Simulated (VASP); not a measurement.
Here is a VASP 6.6.1 calculation.

The input INCAR:

```
PREC     = Accurate       # precision mode
ENCUT    = 690            # plane-wave cutoff, eV
EDIFF    = 1E-6           # SCF threshold, eV
ISMEAR   = 0              # smearing method
SIGMA    = 0.1            # smearing width, eV
LREAL    = F              # projectors in reciprocal space
LASPH    = T              # aspherical terms in the spheres
NELM     = 200            # most SCF steps
ALGO     = Normal         # electronic algorithm
ISIF     = 2              # what is computed and relaxed
LWAVE    = F              # write WAVECAR
LCHARG   = F              # write CHGCAR
ISPIN    = 2              # spin polarisation
MAGMOM   = 4 4 4 4 4 4 3 3 3 3 # initial moments
LORBIT   = 11             # projections on sites
LMAXMIX  = 4              # l up to which the mixer works
GGA      = PE             # functional
NBANDS   = 97             # bands
GGA_COMPAT= F
```

KPOINTS

```
Automatic mesh
0
Gamma
  6 6 1
```

The input POSCAR:

```
Fe3Co2
1.0
    2.5072242500      0.0000000000      0.0000000000
   -1.2536121250      2.1713198935      0.0000000000
    0.0000000000      0.0000000000     21.2652025518
Fe Co
6 4
Direct
    0.3333333333      0.6666666667      0.0000000000
    0.3333333333      0.6666666667      0.1986389584
    0.3333333333      0.6666666667      0.3973553623
    0.3333333333      0.6666666667      0.6026446377
    0.3333333333      0.6666666667      0.8013610416
    0.6666666667      0.3333333333      0.5000000000
    0.6666666667      0.3333333333      0.0993419921
    0.6666666667      0.3333333333      0.2977749931
    0.6666666667      0.3333333333      0.7022250069
    0.6666666667      0.3333333333      0.9006580079
```

Potentials or basis: VASP PAW PBE potentials, release 64 (Fe_sv, Co_sv).

The run is started by

```sh
$ cat potpaw_PBE.64/Fe_sv/POTCAR potpaw_PBE.64/Co_sv/POTCAR > POTCAR
$ mpirun -np 1 vasp_std > vasp.out
```

**Question.** Predict the pressure.

**Answer.** -1.6 GPa.

**Question.** Predict the largest force.

**Answer.** 0.011 eV/Å.

Stress tensor (GPa, compression positive):
```
-1.60  0.00  0.00
 0.00 -1.60  0.00
 0.00  0.00 -1.69
```

Caveat: the k points lie up to 0.48 Å⁻¹ apart; the highest band isn't always empty, so the run may have too few bands.

The PBE single point behind this (10 atoms in its input) took 19 min on one MPI rank of Intel Xeon Platinum 8375C (Ice Lake). The host was shared with other jobs, which can slow a run.

Follow-up:

The output of the VASP run above holds a warning:

```
Your highest band is occupied at some k-points! Unless you are
performing a calculation for an insulator or semiconductor, without
unoccupied bands, you have included TOO FEW BANDS!! Please increase
the parameter NBANDS in file INCAR to ensure that the highest band
is unoccupied at all k-points. It is always recommended to include
a few unoccupied bands to accelerate the convergence of
molecular-dynamics runs (even for insulators or semiconductors),
since the presence of unoccupied bands improves wavefunction
prediction and helps to suppress 'band-crossings'.
```

With 97 bands the highest one wasn't always empty. A run without an empty band can't tell whether further states should be occupied, and if they should, its results are off.

The run was repeated with this line in the INCAR, all else as before:

```
NBANDS = 136
```

The warning no longer appears.

|  | first run | second run |
| --- | --- | --- |
| energy per atom, σ → 0 (eV) | -7.7481 | -7.7541 |
| pressure (GPa) | -1.63 | -1.30 |
| size of the cell's net moment (μB) | 22.03 | 22.20 |
| largest force on an atom (eV/Å) | 0.011 | 0.008 |

With the change the net moment rises by 0.17 μB and the energy per atom falls by 0.0060 eV. As far as this setting goes, the second run's values are the better ones. The other settings and the input cell are as before, and weren't tested.

Both runs used VASP 6.6.1, the later one in a build with local bug fixes that don't change this comparison. The second took 46 min on one core of an Intel Xeon Platinum 8375C, on a shared host.
